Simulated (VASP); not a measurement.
Here is a VASP 6.6.1 calculation.

Contents of INCAR:

```
PREC     = Accurate       # precision mode
ENCUT    = 600            # plane-wave cutoff, eV
EDIFF    = 1E-8           # SCF threshold, eV
ISMEAR   = -1             # smearing method
SIGMA    = 0.15           # smearing width, eV
LREAL    = F              # projectors in reciprocal space
LASPH    = T              # aspherical terms in the spheres
NELM     = 80             # most SCF steps
ALGO     = Normal         # electronic algorithm
ISIF     = 3              # what is computed and relaxed
LWAVE    = F              # write WAVECAR
LCHARG   = F              # write CHGCAR
GGA      = PE             # functional
IVDW     = 12             # dispersion correction
IBRION   = 6              # ionic algorithm
NFREE    = 2            
POTIM    = 0.015          # step
NSW      = 1              # ionic steps
```

Contents of KPOINTS:

```
regular mesh
0
Gamma
  18 18 6
```

Contents of POSCAR:

```
Al
1.0
    2.5995415600      0.0000000000      0.0000000000
   -1.2997707800      2.2512690291      0.0000000000
    0.0000000000      0.0000000000      8.5117214211
Al
4
Direct
    0.0000000000      0.0000000000      0.0000000000
    0.3333333333      0.6666666667      0.2500000000
    0.0000000000      0.0000000000      0.5000000000
    0.6666666667      0.3333333333      0.7500000000
```

Potentials or basis: VASP PAW PBE potentials, release 64 (Al).

Run with:

```console
$ cat potpaw_PBE.64/Al/POTCAR > POTCAR
$ mpirun -np 1 vasp_std > vasp.out
```

What does it give for the Voigt bulk modulus?

218 GPa.

Estimate the highest phonon frequency at Γ.

510 cm⁻¹.

What does it give for the dispersion energy per atom?

-0.451 eV.

Phonon frequencies in cm⁻¹ (negative: imaginary):
```csv
q point,frequencies
"(0.000, 0.000, 0.000)",0 0 0 150 150 172 172 232 232 363 363 510
```

Note on the elastic constants: the cell is under a pressure of 35.0 GPa, the mean of the first three numbers on the first "in kB" line of OUTCAR. By the convention of its IBRION = 6 tables, VASP leaves the pressure out of the nine constants of the upper-left block (C11, C12, …, C33). The slopes of stress against strain, which give the moduli and decide stability, include it. So 35.0 GPa was added to those nine, and the others, such as C44, are unchanged. That makes C11 361 GPa in place of 326, and the Voigt bulk modulus 218 GPa in place of 183.

Caveat: the cell is under stress, which shifts elastic constants.

Timing: the PBE+D3(BJ) elastic-constant run behind this (4 atoms in its input) took 60 min (wall time) on one MPI rank of virtual AMD Turin. The host was shared, so the time is rough.

A second look at the settings:

The output of the VASP run above holds a warning:

```
Your highest band is occupied at some k-points! Unless you are
performing a calculation for an insulator or semiconductor, without
unoccupied bands, you have included TOO FEW BANDS!! Please increase
the parameter NBANDS in file INCAR to ensure that the highest band
is unoccupied at all k-points. It is always recommended to include
a few unoccupied bands to accelerate the convergence of
molecular-dynamics runs (even for insulators or semiconductors),
since the presence of unoccupied bands improves wavefunction
prediction and helps to suppress 'band-crossings'.
```

With 10 bands the highest one wasn't always empty. A run without an empty band can't tell whether further states should be occupied, and if they should, its results are off.

So the calculation was run again with this line in the INCAR, all else as before:

```
NBANDS = 16
```

The warning no longer appears.

|  | first run | second run |
| --- | --- | --- |
| highest mode of the calculated cell (cm⁻¹) | 510 | 510 |

Here the values hardly move, which could only be known by checking.

Both runs used VASP 6.6.1, the later one in a build with local bug fixes. The second took 97 min on one core of an Intel Xeon Platinum 8375C, on a shared host.
